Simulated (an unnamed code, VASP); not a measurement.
# Cross-check of CCl between VASP and the unnamed code, part 2 of 2

Wanted: the spread between two codes on one cell, functional and k mesh. Of the first pair: The structure shown is the end of the unnamed-code relaxation below.

VASP 6.6.1 and the unnamed code.

So far: Set-up; the unnamed code: relaxation, LDA; VASP: single point, LDA, relaxed cell, pair 1.

### 4. Comparison

Known differences besides the potentials themselves: the two LDA forms differ slightly; the unnamed code cuts the interaction across the vacuum, VASP repeats the sheet with a dipole correction (LDIPOL); the cutoff is 420 eV in the unnamed code and 520 eV in VASP; VASP's log shows a relativistic correction to its local exchange, the unnamed code's none. Total energies have different zeros and are not compared.

The two programs side by side:

| quantity | unnamed code | VASP | difference |
| --- | --- | --- | --- |
| gap on the k mesh (eV) | 1.178 | 1.206 | -0.028 |

Forces (eV/Å; atoms numbered as in POSCAR):

| atom | unnamed code x, y, z | VASP x, y, z |
| --- | --- | --- |
| C1 | 0.000, 0.000, 0.001 | 0.000, 0.000, -0.082 |
| C2 | 0.000, 0.000, -0.001 | 0.000, 0.000, 0.082 |
| Cl3 | 0.000, 0.000, 0.001 | 0.000, 0.000, 0.078 |
| Cl4 | 0.000, 0.000, -0.001 | 0.000, 0.000, -0.078 |

The forces differ by 46 meV/Å r.m.s., where the r.m.s. force is 0.000 eV/Å in the unnamed code and 0.046 eV/Å in VASP: the atoms lie near their places of rest in the unnamed code, so a percentage would say little (all taken over all components). A gap on the mesh is an upper bound, since the band edges may lie between its points. Where the cell holds vacuum, a pressure given here is an average over it and none of the material.

### 5. The unnamed code: relaxation, LDA

The two programs are compared at the cell with which this relaxation starts, whose forces are those of its first step.

The structure compared here is the start of the unnamed-code relaxation; VASP solves that cell, so the two are compared at the walk's first step.

File input.yaml:

```yaml
crystal:
  lattice:
    - [2.52437, 0.0, 0.0]
    - [-1.26219, 2.18617, 0.0]
    - [0.0, 0.0, 17.01529]
  atoms:
    - { symbol: C, position: [0.0, 0.0, 0.484858] }
    - { symbol: C, position: [0.333333, 0.666667, 0.515142] }
    - { symbol: Cl, position: [0.0, 0.0, 0.382009] }
    - { symbol: Cl, position: [0.333333, 0.666667, 0.617991] }
  periodic: [true, true, false]
kpoints:
  mp_grid: { grid: [9, 9, 1] }
hamiltonian:
  xc: lda
  pseudopotentials: { kind: paw, paw: { folder: soft_1 }, xc_functional: pbe }
scf:
  occupations: { method: gaussian, width: 0.1 }
output:
  forces: true
  stress: true
  eigenvalues: true
relax:
  adjacent_minimum: "off"
  f_tol: 0.05
  max_steps: 80
  cell: { stress_2d_tol: 0.02 }
```

Command:

```console
dft run input.yaml --threads 8 --pin off --max-ram 16384MiB --backend cpu --events-out ev --progress --plain --runs-dir out
```

Some long numbers in the logs are rounded to 6 decimals here.

Output:

```text
[...]
cell:  # Å, volume = 222.8462 Å³
    - [2.843249, 3.251405130005233e-6, 0]
    - [-1.421627, 2.462324, 0]
    - [0, 0, 31.83060432956]
  atoms:
    - { symbol: C, position: [-3.221530053084567e-17, -3.254772688547487e-17, 0.259493] }
    - { symbol: C, position: [0.333333, 0.666667, 0.275065] }
    - { symbol: Cl, position: [-3.1980876625335736e-17, -3.2782150790984815e-17, 0.204949] }
    - { symbol: Cl, position: [0.333333, 0.666667, 0.329608] }
[key lines of the parts left out:]
SCF converged after 7 iterations
Free energy (F): -2571.519748 eV
Fermi energy:    -3.147606 eV
P = ½ c Tr σ = 0.0025 N/m
```

Wall time 5.3 s (8 threads of Arm Neoverse V2, shared host); peak memory 0.5 GiB.

### 6. VASP: single point, LDA, start cell, pair 2

The same cell, functional (in two slightly different forms), mesh and smearing now go to VASP, with its own data sets.

File INCAR:

```
SYSTEM = CCl
PREC = Accurate
ENCUT = 520
EDIFF = 1E-06
NELM = 120
ISMEAR = 0
SIGMA = 0.1
LREAL = .FALSE.
ALGO = Normal
GGA = CA
NBANDS = 17
LORBIT = 11
LWAVE = .FALSE.
LCHARG = .FALSE.
ISIF = 2
LDIPOL = .TRUE.
IDIPOL = 3
DIPOL = 0.5 0.5 0.267
LVHAR = .TRUE.
LASPH = .TRUE.
GGA_COMPAT = .FALSE.
EFERMI = MIDGAP
NELMDL = -8
KPAR = 2
```

File POSCAR:

```
CCl
1.0
    2.5243710000      0.0000030000      0.0000000000
   -1.2621880000      2.1861680000      0.0000000000
    0.0000000000      0.0000000000     31.8306040000
C Cl
2 2
Direct
    0.0000000000      0.0000000000      0.2591844943
    0.3333331251      0.6666665142      0.2753730655
    0.0000000000      0.0000000000      0.2042058014
    0.3333331251      0.6666665142      0.3303517583
```

File KPOINTS:

```
Automatic mesh
0
Gamma
9 9 1
0 0 0
```

The projector-augmented-wave data sets are C and Cl (LDA family, release 64).

Command:

```console
mpirun -np 2 vasp_std
```

Output:

```text
[... set-up lines as in an earlier step ...]
 entering main loop
       N       E                     dE             d eps       ncg     rms          rms(c)
DAV:   1     0.218274797964E+03    0.21827E+03   -0.85462E+03   408   0.988E+02
DAV:   2     0.302246177801E+01   -0.21525E+03   -0.19342E+03   656   0.210E+02
DAV:   3    -0.209871119176E+02   -0.24010E+02   -0.23828E+02   535   0.919E+01
DAV:   4    -0.214295130695E+02   -0.44240E+00   -0.43725E+00   565   0.146E+01
[...]
DAV:  21    -0.203954590536E+02   -0.84817E-05   -0.59876E-07   431   0.171E-03    0.154E-03
DAV:  22    -0.203954641286E+02   -0.50750E-05   -0.25387E-07   438   0.125E-03    0.948E-04
DAV:  23    -0.203954645031E+02   -0.37449E-06   -0.27324E-08   418   0.760E-04
   1 F= -.20395465E+02 E0= -.20391804E+02  d E =-.732096E-02
```

Hardware: 2 MPI ranks of AMD EPYC 7R43 (Zen 3), shared host.

OUTCAR, selected parts (step 6):

```text
  Total       16.0820420     16.0820433      1.4322804      0.0000007      0.0000000      0.0000000
  in kB      146.6796557    146.6796671     13.0634154      0.0000066      0.0000000      0.0000000
  external PRESSURE =     102.1409127 kB  Pullay stress =       0.0000000 kB

 POSITION                                       TOTAL-FORCE (eV/Angst)
 -----------------------------------------------------------------------------------
      0.00000      0.00000      8.25000         0.000000      0.000000      1.725898
     -0.00000      1.45745      8.76529        -0.000000     -0.000000     -1.725898
      0.00000      0.00000      6.49999        -0.000000      0.000000     -0.588338
     -0.00000      1.45745     10.51530         0.000000      0.000000      0.588338
 -----------------------------------------------------------------------------------
    total drift:                                0.000362      0.000362      0.000159

  FREE ENERGIE OF THE ION-ELECTRON SYSTEM (eV)
  ---------------------------------------------------
  free  energy   TOTEN  =       -20.3954645031 eV

  energy  without entropy=      -20.3881435395  energy(sigma->0) =      -20.39180402

[... 1 part as in an earlier step ...]

[... 2 further parts left out ...]
[key lines of the parts left out:]
E-fermi :  -0.3259
```

The run ends at a pressure of 10.21 GPa, with forces up to 1.7 eV/Å.

### 7. Side by side

What differs besides the data sets and the points named for the pairs above, as far as they apply: the unnamed code takes its cutoff from its data sets, VASP runs at 520 eV. Total energies have different zeros and are not compared.

Forces (eV/Å; atoms numbered as in POSCAR):

| atom | unnamed code x, y, z | VASP x, y, z |
| --- | --- | --- |
| C1 | 0.000, 0.000, 1.878 | 0.000, 0.000, 1.726 |
| C2 | 0.000, 0.000, -1.878 | 0.000, 0.000, -1.726 |
| Cl3 | 0.000, 0.000, -0.703 | 0.000, 0.000, -0.588 |
| Cl4 | 0.000, 0.000, 0.703 | 0.000, 0.000, 0.588 |

The forces differ by 78 meV/Å r.m.s., which is 10.5 % of the r.m.s. force of 0.744 eV/Å (both taken over all components). Where the cell holds vacuum, a pressure given here is an average over it and none of the material.

### 8. The unnamed code: relaxation, LDA

This run makes the geometry at which the two programs are then compared.

The structure compared here is the end of the unnamed-code relaxation.

This is the run of step 5 again, met here at its other cell.

### 9. VASP: single point, LDA, relaxed cell, pair 3

The same cell, functional (in two slightly different forms), mesh and smearing now go to VASP, with its own data sets.

INCAR is that of step 6.

File POSCAR:

```
CCl
1.0
    2.8432487974      0.0000032514      0.0000000000
   -1.4216272145      2.4623240621      0.0000000000
    0.0000000000      0.0000000000     31.8306043296
C Cl
2 2
Direct
    0.0000000000      0.0000000000      0.2594929784
    0.3333333333      0.6666666667      0.2750645759
    0.0000000000      0.0000000000      0.2049493311
    0.3333333333      0.6666666667      0.3296082231
```

KPOINTS is that of step 6.

Command:

```console
mpirun -np 2 vasp_std
```

Output:

```text
[... set-up lines as in an earlier step ...]
 entering main loop
       N       E                     dE             d eps       ncg     rms          rms(c)
DAV:   1     0.213792121498E+03    0.21379E+03   -0.81080E+03   408   0.967E+02
DAV:   2     0.723402301711E+01   -0.20656E+03   -0.19290E+03   633   0.199E+02
DAV:   3    -0.221669651850E+02   -0.29401E+02   -0.29291E+02   539   0.963E+01
DAV:   4    -0.227773828547E+02   -0.61042E+00   -0.60743E+00   587   0.166E+01
[... 21 cycles as in an earlier step ...]
   1 F= -.22274425E+02 E0= -.22274425E+02  d E =-.343827E-18
```

From OUTCAR (step 9):

```text
[... 6 parts as in an earlier step ...]

[... 1 further part left out ...]
[key lines of the parts left out:]
E-fermi :  -0.7948
```

The run ends at a pressure of -0.06 GPa, with forces up to 0.082 eV/Å.

### 10. Side by side

Compared:

| quantity | unnamed code | VASP | difference |
| --- | --- | --- | --- |
| gap on the k mesh (eV) | 1.178 | 1.206 | -0.028 |

Forces (eV/Å; atoms numbered as in POSCAR):

| atom | unnamed code x, y, z | VASP x, y, z |
| --- | --- | --- |
| C1 | 0.000, 0.000, 0.001 | 0.000, 0.000, -0.082 |
| C2 | 0.000, 0.000, -0.001 | 0.000, 0.000, 0.082 |
| Cl3 | 0.000, 0.000, 0.001 | 0.000, 0.000, 0.078 |
| Cl4 | 0.000, 0.000, -0.001 | 0.000, 0.000, -0.078 |

The forces differ by 46 meV/Å r.m.s., where the r.m.s. force is 0.000 eV/Å in the unnamed code and 0.046 eV/Å in VASP: the atoms lie near their places of rest in the unnamed code, so a percentage would say little (all taken over all components). A gap on the mesh is an upper bound, since the band edges may lie between its points. Where the cell holds vacuum, a pressure given here is an average over it and none of the material.

### 11. Outcome

| Property | Result |
| --- | --- |
| r.m.s. force difference (single point, LDA, relaxed cell, pair 1) | 46 meV/Å |
| r.m.s. force difference (single point, LDA, start cell, pair 2) | 10 % of the r.m.s. force |
| r.m.s. force difference (single point, LDA, relaxed cell, pair 3) | 46 meV/Å |

The r.m.s. force difference is 46 meV/Å (single point, LDA, relaxed cell, pair 1), beyond the 12 meV/Å picked in this series as the mark of a large difference. What causes the difference of the single point, LDA, relaxed cell, pair 1 pair stays open here. What causes the difference of the single point, LDA, start cell, pair 2 pair stays open here. What causes the difference of the single point, LDA, relaxed cell, pair 3 pair stays open here. Pairs 1 and 3 hold one cell, so they aren't independent. 1 further pair of this series is not shown here. How closely two codes agree says nothing of how well the functional describes the real material.

[Lines on the potential files, build, host, timing and source positions are cut from VASP's logs without a mark.]

[Logs are printed without paths, hosts, clocks, repeated set-up lines and the standing remarks that a program may print on its own settings, such as how far it seeks lower states.]

[Hosts, paths, dates, database ids (printed as entryN), source tags and the programs' standing remarks are cut or masked in the printed files.]

[VASP runs that did not converge can be left out without a line of their own.]
